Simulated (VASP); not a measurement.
# Eu3MgB (P6/mmm) in VASP: single point with PBE

Aim: the single point of Eu3MgB with PBE.

Everything below comes from runs of VASP 6.6.1. Logs are shortened: lines on timing, memory, paths and dates and some standing lists are left out, and cuts for length are marked.

## 1. The cell of the first run

Symmetry: P6/mmm, No. 191, hexagonal system. Conventional cell: a = 5.759 Å, b = 5.759 Å, c = 3.892 Å, α = 90.00°, β = 90.00°, γ = 120.00°. Eu (site symmetry mmm) has 2 Mg at 2.88 Å and 4 Eu at 2.88 Å and 4 B at 3.48 Å within 3.8 Å. Within 2.6 Å of Mg (site symmetry 6/mmm) lie 2 B at 1.95 Å. Within 2.6 Å of B (site symmetry 6/mmm) lie 2 Mg at 1.95 Å.

## 2. Single point, PBE, collinear spin, ferromagnetic start

INCAR reads:

```
SYSTEM = Eu3MgB
PREC = Accurate
ENCUT = 520
EDIFF = 1E-7
ISMEAR = 0
SIGMA = 0.1
LREAL = .FALSE.
LASPH = .TRUE.
NELM = 150
ALGO = Normal
ISIF = 2
LWAVE = .FALSE.
LCHARG = .FALSE.
ISPIN = 2
MAGMOM = 7 7 7 0 0
LORBIT = 11
LMAXMIX = 6
GGA = PE
NBANDS = 40
```

KPOINTS reads:

```
Automatic mesh
0
G
  3 3 4
  0 0 0
```

POSCAR reads:

```
Eu3MgB
1.0
    5.7586827800      0.0000000000      0.0000000000
   -2.8793413900      4.9871655800      0.0000000000
    0.0000000000      0.0000000000      3.8921288400
Eu Mg B
3 1 1
Direct
    0.5000000000      0.0000000000      0.0000000000
    0.0000000000      0.5000000000      0.0000000000
    0.5000000000      0.5000000000      0.0000000000
    0.0000000000      0.0000000000      0.0000000000
    0.0000000000      0.0000000000      0.5000000000
```

Potentials or basis: VASP PAW PBE potentials, release 64 (Eu, Mg, B).

Run with:

```sh
> cat potpaw_PBE.64/Eu/POTCAR potpaw_PBE.64/Mg/POTCAR potpaw_PBE.64/B/POTCAR > POTCAR
> mpirun -np 1 vasp_std > vasp.out
```

OUTCAR:

```text
SYSTEM = Eu3MgB
   PREC = Accurate
   ENCUT = 520
   EDIFF = 1E-7
   ISMEAR = 0
   LREAL = .FALSE.
   LASPH = .TRUE.
   NELM = 150
   ISIF = 2
   ISPIN = 2
   LORBIT = 11
   GGA = PE

 ion  position               nearest neighbor table
   1  0.500  0.000  0.000-   4 2.88   4 2.88   2 2.88   3 2.88   3 2.88   2 2.88
   2  0.000  0.500  0.000-   3 2.88   3 2.88   4 2.88   4 2.88   1 2.88   1 2.88
   3  0.500  0.500  0.000-   2 2.88   2 2.88   4 2.88   1 2.88   1 2.88   4 2.88
   4  0.000  0.000  0.000-   5 1.95   5 1.95   1 2.88   1 2.88   3 2.88   2 2.88   2 2.88   3 2.88

   5  0.000  0.000  0.500-   4 1.95   4 1.95

  LATTYP: Found a hexagonal cell.
 ALAT       =     5.7586827800
 C/A-ratio  =     0.6758713735

  Lattice vectors:

 A1 = (   5.7586827800,   0.0000000000,   0.0000000000)
 A2 = (  -2.8793413900,   4.9871655800,   0.0000000000)
 A3 = (   0.0000000000,   0.0000000000,   3.8921288400)

Analysis of symmetry for initial positions (statically):
=====================================================================
 Subroutine PRICEL returns:
 Original cell was already a primitive cell.

 Routine SETGRP: Setting up the symmetry group for a
 hexagonal supercell.

 Subroutine GETGRP returns: Found 24 space group operations
 (whereof 24 operations were pure point group operations)
 out of a pool of 24 trial point group operations.

The static configuration has the point symmetry D_6h.

Analysis of symmetry for dynamics (positions and initial velocities):
=====================================================================
 Subroutine PRICEL returns:
 Original cell was already a primitive cell.

 Routine SETGRP: Setting up the symmetry group for a
 hexagonal supercell.

 Subroutine GETGRP returns: Found 24 space group operations
 (whereof 24 operations were pure point group operations)
 out of a pool of 24 trial point group operations.

The dynamic configuration has the point symmetry D_6h.

Analysis of structural, dynamic, and magnetic symmetry:
=====================================================================
 Subroutine PRICEL returns:
 Original cell was already a primitive cell.

 Routine SETGRP: Setting up the symmetry group for a
 hexagonal supercell.

 Subroutine GETGRP returns: Found 24 space group operations
 (whereof 24 operations were pure point group operations)
 out of a pool of 24 trial point group operations.

The overall configuration has the point symmetry D_6h.

 Subroutine INISYM returns: Found 24 space group operations
 (whereof 24 operations are pure point group operations),
 and found     1 'primitive' translations

----------------------------------------------------------------------------------------

                                     Primitive cell

  volume of cell :     111.7800

  direct lattice vectors                    reciprocal lattice vectors
     5.758682780  0.000000000  0.000000000     0.173650822  0.100257349  0.000000000
    -2.879341390  4.987165580  0.000000000     0.000000000  0.200514698  0.000000000
     0.000000000  0.000000000  3.892128840     0.000000000  0.000000000  0.256928802

  length of vectors
     5.758682780  5.758682780  3.892128840     0.200514698  0.200514698  0.256928802

  position of ions in fractional coordinates (direct lattice)
     0.500000000  0.000000000  0.000000000
     0.000000000  0.500000000  0.000000000
     0.500000000  0.500000000  0.000000000
     0.000000000  0.000000000  0.000000000
     0.000000000  0.000000000  0.500000000

  ion indices of the primitive-cell ions
   primitive index   ion index
                 1           1
                 2           2
                 3           3
                 4           4
                 5           5

----------------------------------------------------------------------------------------

 KPOINTS: Automatic mesh

Automatic generation of k-mesh.
 Grid dimensions read from file:
 generate k-points for:    3    3    4

 Generating k-lattice:

  Cartesian coordinates                     Fractional coordinates (reciprocal lattice)
     0.057883607  0.033419116  0.000000000     0.333333333  0.000000000  0.000000000
     0.000000000  0.066838233  0.000000000     0.000000000  0.333333333  0.000000000
     0.000000000  0.000000000  0.064232200     0.000000000  0.000000000  0.250000000

  Length of vectors
     0.066838233  0.066838233  0.064232200

  Shift w.r.t. Gamma in fractional coordinates (k-lattice)
     0.000000000  0.000000000  0.000000000

 Subroutine IBZKPT returns following result:
 ===========================================

 Found      9 irreducible k-points:

 Following reciprocal coordinates:
            Coordinates               Weight
  0.000000  0.000000  0.000000      1.000000
  0.333333  0.000000  0.000000      6.000000
  0.333333  0.333333  0.000000      2.000000
  0.000000  0.000000  0.250000      2.000000
  0.333333  0.000000  0.250000     12.000000
  0.333333  0.333333  0.250000      4.000000
  0.000000  0.000000  0.500000      1.000000
  0.333333  0.000000  0.500000      6.000000
  0.333333  0.333333  0.500000      2.000000
   k-points           NKPTS =      9   k-points in BZ     NKDIM =      9   number of bands    NBANDS=     40
   number of dos      NEDOS =    301   number of ions     NIONS =      5
   total plane-waves  NPLWV =  69120
   dimension x,y,z NGX =    48 NGY =   48 NGZ =   30
   dimension x,y,z NGXF=    96 NGYF=   96 NGZF=   60
   ions per type =               3   1   1
   NGX,Y,Z   is equivalent  to a cutoff of  13.86, 13.86, 12.81 a.u.
   NGXF,Y,Z  is equivalent  to a cutoff of  27.71, 27.71, 25.63 a.u.
 SYSTEM =  Eu3MgB
   PREC   = accura    normal or accurate (medium, high low for compatibility)
   ISTART =      0    job   : 0-new  1-cont  2-samecut
   ICHARG =      2    charge: 1-file 2-atom 10-const
   ISPIN  =      2    spin polarized calculation?
   LNONCOLLINEAR =      F non collinear calculations
   LSORBIT =      F    spin-orbit coupling
   LASPH  =      T    aspherical Exc in radial PAW
   ENCUT  =  520.0 eV  38.22 Ry    6.18 a.u.  10.71 10.71  7.24*2*pi/ulx,y,z
   NELM   =    150;   NELMIN=  2; NELMDL= -5     # of ELM steps
   EDIFF  = 0.1E-06   stopping-criterion for ELM
   LREAL  =      F    real-space projection
   EDIFFG = 0.1E-05   stopping-criterion for IOM
   NSW    =      0    number of steps for IOM
   IBRION =     -1    ionic relax: 0-MD 1-quasi-New 2-CG
   NFREE  =      0    steps in history (QN), initial steepest desc. (CG)
   ISIF   =      2    stress and relaxation
   ISYM   =      2    0-nonsym 1-usesym 2-fastsym
   POTIM  = 0.5000    time-step for ionic-motion
   TEBEG  =    0.0;   TEEND  =   0.0 temperature during run
   PSTRESS=    0.0 pullay stress
   NELECT =      56.0000    total number of electrons
   NUPDOWN=      -1.0000    fix difference up-down
   EMIN   =  10.00;   EMAX   =-10.00  energy-range for DOS
   EFERMI =   0.00;   METHOD = LEGACY
   ISMEAR =     0;   SIGMA  =   0.10  broadening in eV -4-tet -1-fermi 0-gaus
   EFERMI_NEDOS =   21; number of points for ismear=-14 and -15
   IALGO  =     38    algorithm
   IMIX   =      4    mixing-type and parameters
     AMIX     =   0.40;   BMIX     =  1.00
     AMIX_MAG =   1.60;   BMIX_MAG =  1.00
  volume/ion in A,a.u.               =      22.36       150.87
  Fermi-wavevector in a.u.,A,eV,Ry     =   1.300218  2.457055 23.001553  1.690566
  Thomas-Fermi vector in A             =   2.431431
   LORBIT       =     11    0 simple, 1 ext, 2 COOP (PROOUT), +10 PAW based schemes
   GGA     = PE    functional components
   LHFCALC =     F    Hartree Fock is set to
   AEXX    =    0.0000 exact exchange contribution
   IVDW    =     0    specifies the selected vdW correction
   LEPSILON=     F    determine dielectric tensor
   LRPA    =     F    only Hartree local field effects (RPA)
 spin polarized calculation
 Gauss-broadening in eV      SIGMA  =   0.10
  energy-cutoff  :      520.00
  volume of cell :      111.78
 maximum number of plane-waves:      3026
 NGX is ok and might be reduce to    48
   NGX = 21   NGY = 21   NGZ = 15

 number of electron      56.0000001 magnetization      22.9310919

 Free energy of the ion-electron system (eV)
  ---------------------------------------------------
  ext. energy  EPLUGINS =         0.00000000
  ---------------------------------------------------
  free energy    TOTEN  =       -36.06197533 eV

  energy without entropy =      -36.05038464  energy(sigma->0) =      -36.05617999

 E-fermi :   3.5578     XC(G=0): -10.2180

 val. band max:        3.5542631761   @ k =   0.3333   0.3333   0.2500
 cond. band min:       3.5591012193   @ k =   0.0000   0.0000   0.0000
 fundamental gap:      0.0048380432
 Fermi energy:         3.5578452369

 spin component 1

 k-point     1 :       0.0000    0.0000    0.0000
  band No.  band energies     occupation
      1     -38.4440      1.00000
      2     -37.8873      1.00000
      3     -37.8873      1.00000
      4     -19.3656      1.00000
      5     -18.0002      1.00000
      6     -18.0002      1.00000
[... 32 lines left out ...]
     39       3.1742      1.00000
     40       3.5591      0.49291

 k-point     2 :       0.3333    0.0000    0.0000
  band No.  band energies     occupation
      1     -38.3322      1.00000
      2     -38.0119      1.00000
      3     -37.8883      1.00000
      4     -18.8387      1.00000
      5     -17.8501      1.00000
      6     -17.5354      1.00000
[... 290 lines left out ...]
     39       3.1933      1.00000
     40       3.4216      0.97299

 k-point     9 :       0.3333    0.3333    0.5000
  band No.  band energies     occupation
      1     -38.1640      1.00000
      2     -38.1640      1.00000
      3     -37.8795      1.00000
      4     -18.0443      1.00000
      5     -18.0443      1.00000
      6     -17.5652      1.00000
[... 32 lines left out ...]
     39       3.4210      0.97352
     40       3.8964      0.00000
 Fermi energy:         3.5578452369

 spin component 2

 k-point     1 :       0.0000    0.0000    0.0000
  band No.  band energies     occupation
      1     -35.2382      1.00000
      2     -34.6265      1.00000
      3     -34.6265      1.00000
      4     -16.9079      1.00000
      5     -15.5732      1.00000
      6     -15.5732      1.00000
[... 32 lines left out ...]
     39       7.9068      0.00000
     40       7.9229      0.00000

 k-point     2 :       0.3333    0.0000    0.0000
  band No.  band energies     occupation
      1     -35.1160      1.00000
      2     -34.7644      1.00000
      3     -34.6277      1.00000
      4     -16.3655      1.00000
      5     -15.4066      1.00000
      6     -15.0831      1.00000
[... 290 lines left out ...]
     39       7.9514      0.00000
     40       8.0003      0.00000

 k-point     9 :       0.3333    0.3333    0.5000
  band No.  band energies     occupation
      1     -34.9297      1.00000
      2     -34.9297      1.00000
      3     -34.6166      1.00000
      4     -15.5368      1.00000
      5     -15.5368      1.00000
      6     -15.1332      1.00000
[... 32 lines left out ...]
     39       7.9614      0.00000
     40       7.9617      0.00000

------------------------ aborting loop because EDIFF is reached ----------------------------------------

  FORCE on cell =-STRESS in cart. coord.  units (eV):
  Direction    XX          YY          ZZ          XY          YZ          ZX
  --------------------------------------------------------------------------------------
  -------------------------------------------------------------------------------------
  Total       13.2824740     13.2824740      7.7132428      0.0000000     -0.0000000      0.0000000
  in kB      190.3817902    190.3817902    110.5562837      0.0000000     -0.0000000      0.0000000
  external PRESSURE =     163.7732880 kB  Pullay stress =       0.0000000 kB

 VOLUME and BASIS-vectors are now :
 -----------------------------------------------------------------------------
  energy-cutoff  :      520.00
  volume of cell :      111.78
      direct lattice vectors                 reciprocal lattice vectors
     5.758682780  0.000000000  0.000000000     0.173650822  0.100257349  0.000000000
    -2.879341390  4.987165580  0.000000000     0.000000000  0.200514698  0.000000000
     0.000000000  0.000000000  3.892128840     0.000000000  0.000000000  0.256928802

 POSITION                                       TOTAL-FORCE (eV/Angst)
 -----------------------------------------------------------------------------------
      2.87934      0.00000      0.00000        -0.000000      0.000000      0.000000
     -1.43967      2.49358      0.00000        -0.000000      0.000000      0.000000
      1.43967      2.49358      0.00000        -0.000000      0.000000      0.000000
      0.00000      0.00000      0.00000        -0.000000      0.000000      0.000000
      0.00000      0.00000      1.94606         0.000000      0.000000      0.000000
 -----------------------------------------------------------------------------------
    total drift:                               -0.000000      0.000000      0.000000

  FREE ENERGIE OF THE ION-ELECTRON SYSTEM (eV)
  ---------------------------------------------------
  free  energy   TOTEN  =       -36.0619753316 eV

  energy  without entropy=      -36.0503846385  energy(sigma->0) =      -36.05617999

 total charge

# of ion       s       p       d       f       tot
--------------------------------------------------
    1        2.072   5.684   0.731   6.572  15.060
    2        2.072   5.684   0.731   6.572  15.060
    3        2.072   5.684   0.731   6.572  15.060
    4        0.320   0.295   0.047   0.000   0.662
    5        0.706   0.963   0.000   0.000   1.669
--------------------------------------------------
tot          7.244  18.310   2.241  19.717  47.512

 magnetization (x)

# of ion       s       p       d       f       tot
--------------------------------------------------
    1        0.030  -0.082   0.471   6.549   6.968
    2        0.030  -0.082   0.471   6.549   6.968
    3        0.030  -0.082   0.471   6.549   6.968
    4        0.002   0.025   0.004   0.000   0.030
    5       -0.029  -0.153   0.000   0.000  -0.182
--------------------------------------------------
tot          0.062  -0.374   1.417  19.647  20.751
```

It took 4.6 min on 1 thread of Intel Xeon 6975P-C (Granite Rapids), shared host; peak memory 0.36 GiB.

Results:

```
Free energy                                           : -36.0620 eV
Pressure                                              : 16.4 GPa
Net moment                                            : 22.93 μB per cell
Site moments                                          : Eu +6.97; Mg +0.03; B -0.18 μB
Valence electrons inside the program's atomic spheres : Eu 15.06; Mg 0.66; B 1.67
```

Caveat: the k points lie up to 0.42 Å⁻¹ apart; the bands computed are all filled at some k points, so no gap is given; spin-orbit coupling is left out, which moves the levels of the heavy elements; without U or exact exchange the f levels are misplaced, which can close gaps and shift moments and volumes. The state reached can hang on the start; a lower one may exist.

Checking the settings:

There is a warning in the output of the VASP run above:

```
Your highest band is occupied at some k-points! Unless you are
performing a calculation for an insulator or semiconductor, without
unoccupied bands, you have included TOO FEW BANDS!! Please increase
the parameter NBANDS in file INCAR to ensure that the highest band
is unoccupied at all k-points. It is always recommended to include
a few unoccupied bands to accelerate the convergence of
molecular-dynamics runs (even for insulators or semiconductors),
since the presence of unoccupied bands improves wavefunction
prediction and helps to suppress 'band-crossings'.
```

With 40 bands the highest one wasn't always empty. A run without an empty band can't tell whether further states should be occupied, and if they should, its results are off.

So the calculation was run again with this line in the INCAR, and nothing else changed:

```
NBANDS = 56
```

The warning no longer appears.

|  | first run | second run |
| --- | --- | --- |
| energy per atom, σ → 0 (eV) | -7.2112 | -7.2171 |
| pressure (GPa) | 16.38 | 16.38 |
| size of the cell's net moment (μB) | 22.93 | 22.94 |

With the change the energy per atom falls by 0.0059 eV. As far as this setting goes, the second run's values are the better ones. The other settings and the input cell are as before, and weren't tested.

Both runs used VASP 6.6.1, the later one in a build with local bug fixes that don't change this comparison. The second took 275 s on one core of an Intel Xeon 6975P-C, on a shared host.
